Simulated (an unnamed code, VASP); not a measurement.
# Cross-check of SnO2 (Cassiterite) between VASP and the unnamed code, part 2 of 2

Aim: how closely do two programs agree when they are given the same cell, functional and k mesh?

VASP 6.6.1 and the unnamed code.

So far: The starting structure; VASP: G0W0 gap, PBE.

## 3. The unnamed code: G0W0 gap, PBE

Level of this step: the unnamed code beside VASP: G0W0 on Kohn-Sham DFT, plane waves, PBE, G0W0 (unnamed code).

The unnamed code runs on its default PAW (the set named soft_2) files.

The same cell, functional and mesh now go to the unnamed code, which takes its cutoff from its data sets.

File input.yaml:

```yaml
crystal:
  lattice:
    - [4.738, 0.0, 0.0]
    - [0.0, 4.738, 0.0]
    - [0.0, 0.0, 3.1865]
  atoms:
    - { symbol: Sn, position: [0.0, 0.0, 0.0] }
    - { symbol: Sn, position: [0.5, 0.5, 0.5] }
    - { symbol: O, position: [0.3071, 0.3071, 0.0] }
    - { symbol: O, position: [0.1929, 0.8071, 0.5] }
    - { symbol: O, position: [0.6929, 0.6929, 0.0] }
    - { symbol: O, position: [0.8071, 0.1929, 0.5] }
hamiltonian:
  xc: pbe
  pseudopotentials: { kind: paw }
kpoints:
  mp_grid: { grid: [4, 4, 4] }
scf:
  occupations: { method: fixed }
gw:
  n_empty_bands: 190
  ecut_chi: 120.0
  qp_bands: [v2, c2]
  qp_kpoints: band_edges
  screening: { model: contour_deformation }
```

Run with:

```
$ dft run input.yaml --threads 4 --pin off --max-ram 9216MiB --backend cpu --events-out ev --progress --plain --runs-dir out
```

Numbers of over 12 decimals in the logs are rounded to 6 here.

Log:

```text
Engine: dft, aarch64-unknown-linux-gnu
Pseudopotentials: kind: paw
Pseudopotential: Sn, paw, valence charge 14, recommended cutoff 420 eV (normal), Sn.paw
Pseudopotential: O, paw, valence charge 6, recommended cutoff 420 eV (normal), O.paw
Functional definition: PBE
  parameter kappa = 0.804
  parameter beta = 0.066725
  exchange = pbe_x(kappa = kappa, mu = beta*pi^2/3)
  correlation = pbe_c(beta = beta)
Crystal: 6 atoms, lattice volume = 71.533 Å³
Basis set: ecut = 420 eV, 1411 PW (Γ)
Bands: 32, of which v1, the nominal top of the filled ones, is band 26 counted from 1 (25 counted from 0)
Symmetry: 16 space group operations
Space group: P42/mnm (ITA 136), of the structure as read, at distance tolerance 4.2e-5 Å
k-points: 18 of 64
Non-local potential: Sn, projectors of the file, l = 0: 2, l = 1: 2, l = 2: 2, l = 3: 2
Non-local potential: O, projectors of the file, l = 0: 2, l = 1: 2, l = 2: 1
PAW form: soft (Blöchl's): semilocal exchange-correlation on the pseudo side does not see the compensation charge
PAW one-centre angular grid: Sn, 590 points (default); XC on 64 Gauss nodes
PAW one-centre angular grid: O, 110 points (default); XC on 64 Gauss nodes
Initial density: superposition of atomic densities (neutral atoms: chi_scale 0, normalization atom), corrected by the library's trained network
Initial wavefunctions: pseudopotential atomic-orbital guess
Functional: x = pbe(κ = 0.804, μ = 0.219515), c = pbe(β = 0.066725)
SCF iter   1: F=—  HF=-14317.827173 eV  |F-HF|=—  |Δ(HF+E_count)|=         —  Δρ=1.07e-3  dr2=2.10e-4  ethr=1.77e-3  ⟨swp⟩=4.2  Hψ=2181  notcnv=0  defer=72
preconditioner: auto → Resta (q_TF=auto, 2.587 Å⁻¹)  ε∞=3.6  [insulator: Δε(μ)=1.283 eV  Ē_g=19.764 eV  n_scr=18 (ndim 8)  ℏωp=31.7 eV  f_vac=0.027  ε∞_Penn≈3.6]
SCF iter   2: F=—  HF=-14317.829244 eV  |F-HF|=—  |Δ(HF+E_count)|=   2.07e-3  Δρ=5.80e-4  dr2=7.03e-5  ethr=4.03e-7  ⟨swp⟩=2.9  Hψ=1327  notcnv=0  defer=72
SCF iter   3: F=—  HF=-14317.829556 eV  |F-HF|=—  |Δ(HF+E_count)|=   3.12e-4  Δρ=2.00e-4  dr2=2.30e-5  ethr=1.35e-7  ⟨swp⟩=2.0  Hψ=956  notcnv=0  defer=72
SCF iter   4: F=—  HF=-14317.829555 eV  |F-HF|=—  |Δ(HF+E_count)|=   8.61e-7  Δρ=5.01e-5  dr2=1.05e-6  ethr=4.43e-8  ⟨swp⟩=2.1  Hψ=783  notcnv=0  defer=72
SCF iter   5: F=—  HF=-14317.829556 eV  |F-HF|=—  |Δ(HF+E_count)|=   5.37e-7  Δρ=2.15e-5  dr2=1.62e-7  ethr=2.01e-9  ⟨swp⟩=2.1  Hψ=900  notcnv=0  defer=72
SCF iter   6: F=-14317.829556 eV  HF=-14317.829556 eV  |F-HF|=1.03e-8  |Δ(HF+E_count)|=   3.75e-7  Δρ=3.84e-6  dr2=5.04e-9  ethr=1.92e-10  ⟨swp⟩=8.3  Hψ=2141  notcnv=0
SCF 1 converged in 6 iterations: F = -14317.829556 eV  dr2 = 5.04e-9
  greatest PAW one-centre occupation: 0.996 electrons in one spin orbital (limit 2), on the Sn atom at site 1 (counted from 0), in its partial waves of l = 2
NSCF: frozen V_eff on 18 k-points
G₀W₀ screening: q 1/18
G₀W₀ screening: q 2/18 (q-point 5)
G₀W₀ screening: q 3/18 (q-point 11)
G₀W₀ screening: q 4/18 (q-point 14)
G₀W₀ screening: q 5/18 (q-point 4)
G₀W₀ screening: q 6/18
G₀W₀ screening: q 7/18 (q-point 8)
G₀W₀ screening: q 8/18 (q-point 10)
G₀W₀ screening: q 9/18 (q-point 12)
G₀W₀ screening: q 10/18 (q-point 13)
G₀W₀ screening: q 11/18 (q-point 15)
G₀W₀ screening: q 12/18 (q-point 2)
G₀W₀ screening: q 13/18 (q-point 7)
G₀W₀ screening: q 14/18 (q-point 9)
G₀W₀ screening: q 15/18 (q-point 17)
G₀W₀ screening: q 16/18 (q-point 3)
G₀W₀ screening: q 17/18 (q-point 16)
G₀W₀ screening: q 18/18
G₀W₀ self-energy: k 1/8
G₀W₀ self-energy: k 2/8
G₀W₀ self-energy: k 3/8
G₀W₀ self-energy: k 4/8
G₀W₀ self-energy: k 5/8
G₀W₀ self-energy: k 6/8
G₀W₀ self-energy: k 7/8
G₀W₀ self-energy: k 8/8
SCF converged after 6 iterations
Free energy (F): -14317.829556 eV
Harris-Foulkes:  -14317.829556 eV  (|F-HF|=1.03e-8)
Internal energy: -14317.829556 eV  (E = F + TS)
E sigma→0 (E₀):  -14317.829556 eV
Fermi energy:    9.528858 eV
--- Per-component energies (eV) ---
  E_band       = -114.418275
  E_kinetic    = 1085.345779
  E_local      = -2861.020425  (includes V_loc(G=0)·N_el)
  E_nonlocal   = 134.911709
  E_hartree    = 1491.211787
  E_xc         = -1054.950582
  E_vxc        = -564.062067  (∫ρ·V_xc dr)
  E_paw        = -8930.486062  (= ΣΔE_a)
  E_vpaw       = -892.026333  (= ΣTr[D̂ρ^β])
  E_aug_tail   = 0.010018  (compensation charges beyond the density's cutoff)
  E_ewald      = -4182.851779
  E_smearing   = -0.000000  (= −TS)
  E_closure    = -0.000000  (closes the sum)
  Σ components = -14317.829556   (vs F -14317.829556, Δ=0.00e0)
--- Band table (eV; the first three rows and the last of 18) ---
  k-point 0: bands = [... 22 lower, 8.3075, 8.7549, 8.7549, 9.5289, 10.8096, 15.6959, 15.8975, 15.8975, ... 2 higher]
  k-point 1: bands = [... 22 lower, 7.0118, 8.6906, 8.6906, 9.0286, 13.3864, 16.4846, 17.9807, 17.9807, ... 2 higher]
  k-point 2: bands = [... 22 lower, 7.8755, 7.8755, 8.2711, 8.2711, 15.7701, 15.7701, 19.3182, 19.3182, ... 2 higher]
  k-point 17: bands = [... 22 lower, 8.5599, 8.5599, 8.6943, 8.6943, 14.4679, 14.4679, 18.4248, 18.4248, ... 2 higher]
--- G₀W₀: contour deformation, 7 samples at zero and on the imaginary axis and 2 off it, 64 q-points, 190 empty bands' worth ---
  eigenvalues of the whole cell's RPA ε∞ on this k-mesh (on a slab, of 1 + 4πα/V) = 4.4626, 4.4626, 4.7502; static W/v taken at q = 0 is 0.217305
  gw.qp_kpoints: band_edges: 8 of 18 stored k-points solved, in 1 pass; an edge of the gap read off the rows below is read off those points alone
    valence top: of the k-points left out ik 1 came nearest to being solved in a further pass, in band 26 (counted from 1, as in the quasiparticle table): it holds the edge there only if its correction is more favourable than any solved in that band by at least 0.386 eV; those differ by 0.278 eV
    conduction bottom: of the k-points left out ik 1 came nearest to being solved in a further pass, in band 27 (counted from 1, as in the quasiparticle table): it holds the edge there only if its correction is more favourable than any solved in that band by at least 2.577 eV; those differ by 0.649 eV
    ik  band        ε_KS         Σx   Σc(E_QP)       V_xc       Z   E_QP_lin       E_QP  E_QP is
     0    25      8.7549   -26.4238     4.9771   -20.7674  0.7510     8.0668     8.0756  root
     0    26      9.5289   -27.1775     5.3151   -21.1422  0.7515     8.7990     8.8087  root
     0    27     10.8096   -14.4338    -3.3571   -18.5808  0.8233    11.6059    11.5995  root
     0    28     15.6959   -12.1123    -4.6086   -17.8356  0.8023    16.8362    16.8107  root
     2    25      8.2711   -26.2875     5.4781   -19.9253  0.7426     7.3683     7.3870  root
     2    26      8.2711   -26.2875     5.4781   -19.9253  0.7426     7.3683     7.3870  root
     2    27     15.7701   -14.7508    -4.5813   -20.7659  0.7867    17.2413    17.2039  root
     2    28     15.7701   -14.7508    -4.5813   -20.7659  0.7867    17.2413    17.2039  root
     3    25      8.7930   -26.5209     5.0068   -20.8236  0.7511     8.0935     8.1026  root
     3    26      9.2422   -26.7033     5.2590   -20.6881  0.7508     8.4750     8.4862  root
     3    27     12.1014   -15.5950    -3.1026   -19.6001  0.8089    13.0140    13.0039  root
     3    28     15.2373   -12.9588    -4.3518   -18.4258  0.7994    16.3778    16.3525  root
     6    25      8.8952   -26.5628     5.0975   -20.7333  0.7510     8.1528     8.1633  root
     6    26      8.8952   -26.5628     5.0975   -20.7333  0.7510     8.1528     8.1633  root
     6    27     13.9806   -14.8454    -3.8063   -19.7566  0.7983    15.1110    15.0855  root
     6    28     13.9806   -14.8454    -3.8063   -19.7566  0.7983    15.1110    15.0855  root
     8    25      8.8380   -27.1962     4.4970   -22.0934  0.7614     8.2262     8.2323  root
     8    26      8.8380   -27.1962     4.4970   -22.0934  0.7614     8.2262     8.2323  root
     8    27     16.0477   -14.8714    -4.6435   -20.9539  0.7828    17.5295    17.4867  root
     8    28     16.0477   -14.8714    -4.6435   -20.9539  0.7828    17.5295    17.4867  root
     9    25      8.7015   -26.5048     5.1601   -20.5995  0.7489     7.9453     7.9565  root
     9    26      9.0496   -26.5768     5.3037   -20.4857  0.7493     8.2497     8.2623  root
     9    27     12.8791   -15.5827    -3.3534   -19.9441  0.8043    13.9017    13.8870  root
     9    28     14.9681   -13.1478    -4.3200   -18.5855  0.8005    16.1105    16.0858  root
    13    25      8.7967   -26.6324     5.2164   -20.6455  0.7492     8.0142     8.0263  root
    13    26      8.7967   -26.6324     5.2164   -20.6455  0.7492     8.0142     8.0263  root
    13    27     14.8976   -14.5793    -4.2616   -20.0993  0.7962    16.1949    16.1559  root
    13    28     14.8976   -14.5793    -4.2616   -20.0993  0.7962    16.1949    16.1559  root
    17    25      8.6943   -26.6246     5.4889   -20.3046  0.7450     7.8483     7.8632  root
    17    26      8.6943   -26.6246     5.4889   -20.3046  0.7450     7.8483     7.8632  root
    17    27     14.4679   -13.3307    -4.2044   -18.6872  0.8110    15.6428    15.6201  root
    17    28     14.4679   -13.3307    -4.2044   -18.6872  0.8110    15.6428    15.6201  root
```

The job ended after 55 s (4 threads of Arm Neoverse V2, shared host; peak memory 0.64 GiB; 3.5 min of CPU time).

## 4. Side by side

Known differences besides the potentials themselves: the two programs' PAW sets differ in cores and partial waves; the cutoff is 420 eV in the unnamed code and 440 eV in VASP; VASP leaves aspherical gradient terms in its spheres out (LASPH is not set), the unnamed code keeps them; the unnamed code integrates over frequency by contour deformation, VASP on a grid of NOMEGA points. Total energies have different zeros and are not compared.

The two programs side by side:

```csv
quantity,unnamed code,VASP,difference
G0W0 gap on the mesh (eV),2.81,2.71,+0.10
PBE gap under it (eV),1.28,1.25,+0.03
```

## 5. Summary of results

```json
{
 "difference in G0W0 gap on the mesh (G0W0 gap, PBE)": "0.10 eV"
}
```

In words: The difference in G0W0 gap on the mesh is 0.10 eV (G0W0 gap, PBE), within the 0.15 eV picked in this series as the mark of a large difference. How closely two codes agree says nothing of how well the functional describes the real material.

[Lines on the potential files, build, host, timing and source positions are cut from VASP's logs without a mark.]

[Logs are printed without paths, hosts, clocks, repeated set-up lines and the standing remarks that a program may print on its own settings, such as how far it seeks lower states.]

[Hosts, paths, dates, database ids (printed as entryN), source tags and the programs' standing remarks are cut or masked in the printed files.]
